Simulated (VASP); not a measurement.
A run of VASP 6.6.1 is set up as follows.

File INCAR:

```
ALGO = Normal
EDIFF = 1E-8
ENCUT = 520
ISIF = 2
ISMEAR = 0
LASPH = T
LCALCEPS = T
LCHARG = F
LMIXTAU = T
LREAL = F
LWAVE = F
METAGGA = R2SCAN
NELM = 60
PREC = Accurate
SIGMA = 0.01
```

File KPOINTS:

```
k-points
0
Gamma
  8 8 8
```

POSCAR

```
BP
1.0
    0.0000000000      2.2002661989      2.2002661989
    2.2002661989      0.0000000000      2.2002661989
    2.2002661989      2.2002661989      0.0000000000
B P
1 1
Direct
    0.0000000000      0.0000000000      0.0000000000
    0.2500000000      0.2500000000      0.2500000000
```

Potentials or basis: VASP PAW PBE potentials, release 64 (B, P).

Run with:

```bash
$ cat potpaw_PBE.64/B/POTCAR potpaw_PBE.64/P/POTCAR > POTCAR
$ mpirun -np 1 vasp_std > vasp.out
```

Question: Predict the electronic dielectric tensor (diagonal).

Answer: 8.61.

Question: Estimate the Born charges (mean of the diagonal).

Answer: B -0.75; P +0.75 e.

Question: Predict the band gap on the k mesh.

Answer: 1.35 eV, indirect (least direct gap 3.80 eV).

Dipole moments of the cell (e·Å, modulo the quantum; the electronic one includes what the last applied field induces): ionic 5.501, 5.501, 5.501; electronic 0.001, 0.001, 0.009

Caveat: the cell differs from its parent crystal (strain -3.0%). A k mesh can miss the band edges.

Cost: the VASP run behind this (2 atoms in its input) took 5.9 min on one MPI rank of Intel Xeon 6975P-C (Granite Rapids). The host was shared, so the time is rough.

Follow-up:

The output of the VASP run above holds a warning:

```
One or more components of EFIELD_PEAD are too large for comfort. In
all probability, you are too near to the onset of Zener tunneling.
Possible SOLUTIONS:
) Choose a smaller electric field.
) Use a less dense grid of k-points.
```

The finite field is too strong for this gap and k mesh. Near the onset of Zener tunnelling the polarised state is no longer stable, and the response needn't be linear. A weaker field also needs a tight EDIFF, as the signal shrinks with it.

The run was repeated with this line in the INCAR, and nothing else changed:

```
EFIELD_PEAD = 0.002 0.002 0.002
```

The warning no longer appears.

|  | first run | second run |
| --- | --- | --- |
| electronic dielectric constant, mean of the diagonal | 8.61 | 8.53 |

With the change the dielectric constant falls by 0.08 (0.9 %). The weaker field's signal is nearer the noise of the electronic convergence, so the difference is a guide to the uncertainty rather than a correction.

Both runs used VASP 6.6.1, the later one in a build with local bug fixes that don't change this comparison. The second took 271 s on one core of an Intel Xeon 6975P-C, on a shared host.
